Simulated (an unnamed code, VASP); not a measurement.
# WS2 (2H-WS2 bilayer, AA): VASP beside the unnamed code, part 2 of 2

Aim: how closely do two programs agree when they are given the same cell, functional and k mesh? Of the first pair: The structure shown is the start of the unnamed-code relaxation below; VASP solves that cell, so the two are compared at the walk's first step.

VASP 6.6.1 and the unnamed code.

So far: Starting point; the unnamed code: relaxation, r2SCAN with D4; VASP: single point, r2SCAN with D4, start cell, pair 1.

### 4. Comparison

Known differences besides the potentials themselves: VASP keeps PBE cores, the unnamed code makes them for the functional; the unnamed code cuts the interaction across the vacuum, VASP repeats the sheet with a dipole correction; the data sets hold 52 valence electrons in the unnamed code (on its default PAW (the set named soft_2) files) and 36 in VASP; the cutoff is 500 eV in the unnamed code and 580 eV in VASP. Total energies have different zeros and are not compared.

Forces (eV/Å; atoms numbered as in POSCAR):

```
atom       unnamed x, y, z          VASP x, y, z
  S1   0.000, 0.000, 2.964   0.000, 0.000, 3.052
  S2  0.000, 0.000, -3.472  0.000, 0.000, -3.559
  S3   0.000, 0.000, 3.472   0.000, 0.000, 3.559
  S4  0.000, 0.000, -2.964  0.000, 0.000, -3.052
  W5  0.000, 0.000, -0.115  0.000, 0.000, -0.118
  W6   0.000, 0.000, 0.115   0.000, 0.000, 0.118
```

The forces differ by 41 meV/Å r.m.s., which is 2.6 % of the r.m.s. force of 1.563 eV/Å (both taken over all components). With vacuum in the cell, a pressure given here is an average over mostly empty space and none of the material.

### 5. The unnamed code: relaxation, r2SCAN with D4

This run makes the geometry at which the two programs are then compared.

The structure compared here is the end of the unnamed-code relaxation.

Input file input.yaml:

```yaml
crystal:
  lattice:
    - [3.18, 0.0, 0.0]
    - [-1.59, 2.753960784, 0.0]
    - [0.0, 0.0, 27.9512404648]
  atoms:
    - { symbol: S, position: [0.3333333333, 0.6666666667, 0.3219892874] }
    - { symbol: W, position: [0.0, 0.0, 0.3841622031] }
    - { symbol: S, position: [0.3333333333, 0.6666666667, 0.4463351188] }
    - { symbol: S, position: [0.3333333333, 0.6666666667, 0.5536648812] }
    - { symbol: W, position: [0.0, 0.0, 0.6158377969] }
    - { symbol: S, position: [0.3333333333, 0.6666666667, 0.6780107126] }
  periodic: [true, true, false]
kpoints:
  mp_grid: { grid: [12, 12, 1] }
hamiltonian:
  xc: r2scan
  dispersion: d4
scf:
  occupations: { method: fermi_dirac, width: 0.05 }
  convergence: { dr2_threshold: 1.0e-09 }
relax:
  f_tol: 0.004
  max_steps: 90
  cell: {}
output:
  write_potential: true
  write_density: true
  volumetric_format: npy
```

Run with:

```sh
dft run input.yaml --threads 4 --pin off --max-ram 6144MiB --backend cpu --events-out ev --progress --plain --runs-dir out
```

Some long numbers in the logs are rounded to 6 decimals here.

What it wrote:

```text
[...]
Crystal: 6 atoms, lattice volume = 382.729 Å³
[...]
SCF iter   8: F=—  HF=-24423.967960 eV  |F-HF|=—  |Δ(HF+E_count)|=   2.16e-9  Δρ=5.79e-7  dr2=9.40e-9  dr2_τ=1.93e-10  ethr=1.43e-11  ⟨swp⟩=4.0  Hψ=1485  notcnv=0
[...]
- [-1.585749, 2.746597, 0]
    - [0, 0, 43.702481]
  atoms:
    - { symbol: S, position: [0.333333, 0.666667, 0.205589] }
    - { symbol: W, position: [-2.3555532538642805e-17, 1.644774850949476e-17, 0.241314] }
    - { symbol: S, position: [0.333333, 0.666667, 0.277027] }
    - { symbol: S, position: [0.333333, 0.666667, 0.362553] }
    - { symbol: W, position: [-2.5787712999534947e-17, 1.6447748509494762e-17, 0.398267] }
    - { symbol: S, position: [0.333333, 0.666667, 0.433991] }
[key lines of the parts left out:]
SCF converged after 4 iterations
Free energy (F): -24423.967795 eV
Fermi energy:    -4.853016 eV
P = ½ c Tr σ = -0.0054 N/m
```

It took 1.8 min on 4 threads of Arm Neoverse V2, shared host.

### 6. VASP: single point, r2SCAN with D4, relaxed cell, pair 2

The same cell, functional, mesh and smearing now go to VASP, with its own data sets.

Input file INCAR:

```
SYSTEM = WS2
PREC = Accurate
ENCUT = 580
EDIFF = 1E-06
NELM = 300
ISMEAR = -1
SIGMA = 0.05
LREAL = .FALSE.
ALGO = Normal
METAGGA = R2SCAN
IVDW = 13
VDW_S6 = 1
VDW_S8 = 0.6018749
VDW_A1 = 0.51559235
VDW_A2 = 5.77342911
LASPH = .TRUE.
NBANDS = 24
LORBIT = 11
LWAVE = .FALSE.
LCHARG = .FALSE.
ISIF = 2
LDIPOL = .TRUE.
IDIPOL = 3
DIPOL = 0.5 0.5 0.32
LVHAR = .TRUE.
GGA_COMPAT = .FALSE.
EFERMI = MIDGAP
NELMDL = -8
LMIXTAU = .TRUE.
KPAR = 2
AMIX = 0.1
BMIX = 1E-04
```

Input file POSCAR:

```
WS2
1.0
    3.1714976087      0.0000000000      0.0000000000
   -1.5857488043      2.7465974972      0.0000000000
    0.0000000000      0.0000000000     43.7024809328
S W
4 2
Direct
    0.3333333333      0.6666666667      0.2055891311
    0.3333333333      0.6666666667      0.2770268206
    0.3333333333      0.6666666667      0.3625533558
    0.3333333333      0.6666666667      0.4339910453
    0.0000000000      0.0000000000      0.2413135723
    0.0000000000      0.0000000000      0.3982666041
```

Input file KPOINTS:

```
Automatic mesh
0
Gamma
12 12 1
0 0 0
```

PAW data sets: S and W (PBE family, release 64).

Run with:

```sh
mpirun -np 2 vasp_std
```

What it wrote:

```text
[banner, memory and clock lines left out]
running    2 mpi-ranks, on    1 nodes
[...]
[... a notice as in an earlier step ...]

 LDA part: xc-table for (None), standard interpolation
 POSCAR, INCAR and KPOINTS ok, starting setup
[...]
entering main loop
       N       E                     dE             d eps       ncg     rms          rms(c)
DAV:   1     0.215994713890E+03    0.21599E+03   -0.13419E+04   920   0.123E+03
DAV:   2    -0.101737941009E+03   -0.31773E+03   -0.30583E+03  1400   0.232E+02
DAV:   3    -0.145937554798E+03   -0.44200E+02   -0.43967E+02  1184   0.100E+02
DAV:   4    -0.147083958949E+03   -0.11464E+01   -0.11400E+01  1240   0.198E+01
[...]
DAV:  27    -0.140280157053E+03   -0.51724E-05   -0.17431E-06   688   0.113E-02    0.681E-03
DAV:  28    -0.140280158335E+03   -0.12823E-05   -0.18487E-06   776   0.108E-02    0.177E-02
DAV:  29    -0.140280157907E+03    0.42815E-06   -0.25925E-07   656   0.404E-03
   1 F= -.14101649E+03 E0= -.14101649E+03  d E =-.216316E-08
```

Parts of OUTCAR (step 6):

```text
  Edisp (eV):   -0.73633

  Total      -0.50186    -0.50186    -0.38973    -0.00000     0.00000     0.00000
  in kB      -2.11217    -2.11217    -1.64026    -0.00000     0.00000     0.00000
  external pressure =       -1.95 kB  Pullay stress =        0.00 kB

 POSITION                                       TOTAL-FORCE (eV/Angst)
 -----------------------------------------------------------------------------------
     -0.00000      1.83106      8.98476        -0.000000      0.000000      0.061498
     -0.00000      1.83106     12.10676        -0.000000      0.000000     -0.061756
     -0.00000      1.83106     15.84448        -0.000000      0.000000      0.061756
     -0.00000      1.83106     18.96649        -0.000000      0.000000     -0.061498
      0.00000      0.00000     10.54600         0.000000     -0.000000     -0.002197
      0.00000      0.00000     17.40524         0.000000     -0.000000      0.002197
 -----------------------------------------------------------------------------------
    total drift:                                0.000000      0.000000     -0.000075

  FREE ENERGIE OF THE ION-ELECTRON SYSTEM (eV)
  ---------------------------------------------------
  free  energy   TOTEN  =      -141.0164892419 eV

  energy  without entropy=     -141.0164892398  energy(sigma->0) =     -141.01648924

[... 1 part as in an earlier step ...]

[... 2 further parts left out ...]
[key lines of the parts left out:]
E-fermi :  -1.6362
```

### 7. Comparison

What differs besides the data sets and the points named for the pairs above, as far as they apply: the data sets hold 52 valence electrons in the unnamed code (on its default PAW (the set named soft_2) files) and 36 in VASP. Total energies have different zeros and are not compared.

Both answers:

```
              quantity  unnamed  VASP  difference
gap on the k mesh (eV)   1.723  1.741      -0.018
```

Forces (eV/Å; atoms numbered as in POSCAR):

```
atom       unnamed x, y, z          VASP x, y, z
  S1   0.000, 0.000, 0.001   0.000, 0.000, 0.061
  S2   0.000, 0.000, 0.000  0.000, 0.000, -0.062
  S3   0.000, 0.000, 0.000   0.000, 0.000, 0.062
  S4  0.000, 0.000, -0.001  0.000, 0.000, -0.061
  W5  0.000, 0.000, -0.001  0.000, 0.000, -0.002
  W6   0.000, 0.000, 0.001   0.000, 0.000, 0.002
```

The forces differ by 29 meV/Å r.m.s., where the r.m.s. force is 0.000 eV/Å in the unnamed code and 0.029 eV/Å in VASP: the atoms lie near their places of rest in the unnamed code, so a percentage would say little (all taken over all components). A gap on the mesh is an upper bound, since the band edges may lie between its points; neither run holds spin-orbit coupling, which can move the band edges of a compound of W. With vacuum in the cell, a pressure given here is an average over mostly empty space and none of the material.

### 8. What came out

```json
{"r.m.s. force difference (single point, r2SCAN with D4, start cell, pair 1)": "2.6 % of the r.m.s. force", "r.m.s. force difference (single point, r2SCAN with D4, relaxed cell, pair 2)": "29 meV/Å"}
```

**Reading.** The r.m.s. force difference is 29 meV/Å (single point, r2SCAN with D4, relaxed cell, pair 2), beyond the 12 meV/Å picked in this series as the mark of a large difference. The data sets hold unlike numbers of valence electrons (52 in the unnamed code and 36 in VASP), so part of the differences comes from the potentials. What causes the difference of the single point, r2SCAN with D4, relaxed cell, pair 2 pair stays open here. VASP runs on this material, other cells of it included, that failed, at least at their first try: single point, r2SCAN (not converged). Such differences can come from data sets, numerical settings and the points named under the comparisons, not from the functional's error against experiment.

[Lines on the potential files, build, host, timing and source positions are cut from VASP's logs without a mark.]

[Logs are printed without paths, hosts, clocks, repeated set-up lines and the standing remarks that a program may print on its own settings, such as how far it seeks lower states.]

[Hosts, paths, dates, database ids (printed as entryN), source tags and the programs' standing remarks are cut or masked in the printed files.]
